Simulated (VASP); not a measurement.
# CoRe4: relaxation of the atoms with PBE

System: CoRe4, a slab with vacuum.

```
Re Co
1.0
     2.76000    0.00000    0.00000
     1.38000    2.39023    0.00000
     0.00000    0.00000   25.68610
Re Co
4 1
Direct
  0.66667 0.66667 0.32313
  0.00000 0.00000 0.40990
  0.66667 0.66667 0.49667
  0.00000 0.00000 0.58343
  0.00000 0.00000 0.69127
```

| Item | Value |
| --- | --- |
| Program | VASP 6.6.1 |
| Task | relaxation of the atoms |
| Functional | PBE |
| Potentials or basis | VASP PAW PBE potentials, release 64 (Re, Co) |
| Cutoff | 520 eV |
| k mesh | 12 × 12 × 1 |
| Occupations | fermi-dirac, width 0.1 eV |
| Spin | no spin polarisation |
| Dipole correction | yes |
| Atoms held fixed (from 0) | [0, 1] |
| Further INCAR settings | ALGO = Normal; EDIFF = 1e-07; IBRION = 2; EDIFFG = -0.01; NSW = 80 |

| Quantity | Value |
| --- | --- |
| Energy gained by relaxing | 138.1 meV/atom |
| Ionic steps | 16 |

The path:
| step | energy change (eV) | largest force on free atoms (eV/Å) | pressure (GPa) |
| --- | --- | --- | --- |
| 1 | 0.0000 | 1.4683 | -5.87 |
| 2 | -0.1871 | 1.5065 | -6.27 |
| 3 | -0.5678 | 0.8460 | -5.96 |
| 4 | -0.5627 | 1.1417 | -5.42 |
| 5 | -0.5733 | 0.9625 | -5.79 |
| 6 | -0.5985 | 0.9636 | -5.24 |
| 7 | -0.6094 | 0.7113 | -5.56 |
| 8 | -0.6485 | 0.3168 | -5.59 |
| 9 | -0.6566 | 0.3189 | -5.52 |
| 10 | -0.6689 | 0.2701 | -5.18 |
| 11 | -0.6890 | 0.1186 | -4.12 |
| 12 | -0.6898 | 0.1114 | -3.82 |
| 13 | -0.6896 | 0.1411 | -3.73 |
| 14 | -0.6905 | 0.0264 | -3.79 |
| 15 | -0.6905 | 0.0367 | -3.81 |
| 16 | -0.6906 | 0.0053 | -3.79 |

Final structure:
```
CELL_PARAMETERS angstrom
2.76000 0.00000 0.00000
1.38000 2.39023 0.00000
0.00000 0.00000 25.68610
ATOMIC_POSITIONS crystal
Re 0.66667 0.66667 0.32313
Re 0.00000 0.00000 0.40990
Re 0.66667 0.66667 0.49746
Re 0.00000 0.00000 0.58652
Co 0.00000 0.00000 0.67221
```

Levels at points of the mesh, in eV from the Fermi level:
| k point | band 16 | band 17 | band 18 | band 19 | band 20 | band 21 | band 22 |
| --- | --- | --- | --- | --- | --- | --- | --- |
| (0.00, 0.00, 0.00) | -1.00 | -0.95 | -0.88 | -0.88 | -0.71 | -0.71 | 0.06 |
| (0.50, 0.00, 0.00) | 0.08 | 0.23 | 0.40 | 1.56 | 1.64 | 2.40 | 3.33 |

Run time: 78 min on 1 thread of Intel(R) Xeon(R) Platinum 8259CL CPU @ 2.50GHz (Skylake/Cascade Lake), with other jobs on the host, peak memory 0.39 GiB.

Caveat: the highest band isn't always empty, so the run may have too few bands; spin-orbit coupling is left out, which moves the levels of the heavy elements; the run has no spin polarisation. Spin polarisation is off, so any magnetic state and its effect on volume and gap are missing.

A closer look at the VASP input:

There is a warning in the output of the VASP run above:

```
Your highest band is occupied at some k-points! Unless you are
performing a calculation for an insulator or semiconductor, without
unoccupied bands, you have included TOO FEW BANDS!! Please increase
the parameter NBANDS in file INCAR to ensure that the highest band
is unoccupied at all k-points. It is always recommended to include
a few unoccupied bands to accelerate the convergence of
molecular-dynamics runs (even for insulators or semiconductors),
since the presence of unoccupied bands improves wavefunction
prediction and helps to suppress 'band-crossings'.
```

With 22 bands the highest one wasn't always empty. A run without an empty band can't tell whether further states should be occupied, and if they should, its results are off.

The run was repeated with this line in the INCAR, and nothing else changed:

```
NBANDS = 31
```

The warning no longer appears.

|  | first run | second run |
| --- | --- | --- |
| pressure (GPa) | -3.79 | -3.81 |

Here the values hardly move, which could only be known by checking.

Both runs used VASP 6.6.1, the later one in a build with local bug fixes. The second took 64 min on one core of an Intel Xeon Platinum 8375C, on a shared host.

Launch command:

```sh
cat potpaw_PBE.64/Re/POTCAR potpaw_PBE.64/Co/POTCAR > POTCAR
mpirun -np 1 vasp_std > vasp.out
```
